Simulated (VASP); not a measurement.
Input of a VASP 6.6.1 run:

The input INCAR:

```
PREC = Accurate
ENCUT = 600
EDIFF = 1E-6
ISMEAR = 0
SIGMA = 0.1
LREAL = False
LASPH = True
NELM = 120
ALGO = Normal
ISIF = 2
LWAVE = False
LCHARG = False
GGA = PE
NBANDS = 25
GGA_COMPAT = False
```

File KPOINTS:

```
regular mesh
0
Gamma
  4 4 4
```

File POSCAR:

```
MgBe2S3
1.0
    3.8637092479      0.0000000000      0.0000000000
    0.0000000000      3.8637092479      0.0000000000
    0.0000000000      0.0000000000      8.3812427180
Mg Be S
1 2 3
Direct
    0.0000000000      0.0000000000      0.0000000000
    0.5000000000      0.0000000000      0.5000000000
    0.0000000000      0.5000000000      0.5000000000
    0.5000000000      0.5000000000      0.8705305829
    0.5000000000      0.5000000000      0.1294694171
    0.5000000000      0.5000000000      0.5000000000
```

Potentials or basis: VASP PAW PBE potentials, release 64 (Mg_sv, Be, S).

Launch:

```bash
$ cat potpaw_PBE.64/Mg_sv/POTCAR potpaw_PBE.64/Be/POTCAR potpaw_PBE.64/S/POTCAR > POTCAR
$ mpirun -np 1 vasp_std > vasp.out
```

Q: Estimate the band gap on the k mesh.

A: Zero (band 16 reaches 4.35 eV, above the bottom of band 17 at 3.16 eV).

Q: Predict the largest force.

A: 0.076 eV/Å.

Q: What does it give for the pressure?

A: -0.1 GPa.

Forces on the atoms (eV/Å):
```
Mg   0.000  0.000  0.000
Be   0.000  0.000  0.000
Be   0.000  0.000  0.000
S    0.000  0.000  0.076
S    0.000  0.000 -0.076
S    0.000  0.000  0.000
```

Caveat: the k points lie up to 0.41 Å⁻¹ apart; the cutoff is under 1.25 times the usual one of these potentials, so pressure, stress and relaxed cells hold a basis-set (Pulay) error.

A closer look at the VASP input:

There is a fault in the input of the VASP run above. ENCUT = 600 eV leaves little margin over the default cutoff (ENMAX) of the Mg_sv potential. An incomplete basis shows most in the stress, where it acts as a false pressure (Pulay stress), and so also in a relaxed cell. The usual choice for stresses is about 1.3 times the largest ENMAX.

So the calculation was run again with this line in the INCAR, all else as before:

```
ENCUT = 650
```

|  | first run | second run |
| --- | --- | --- |
| pressure (GPa) | -0.06 | -0.11 |
| largest force on an atom (eV/Å) | 0.076 | 0.076 |

Here the changes are small in absolute terms, which could only be known by checking.

Both runs used VASP 6.6.1, the later one in a build with local bug fixes that don't change this comparison. The second took 46 s on one core of an Intel Xeon 6975P-C, on a shared host.
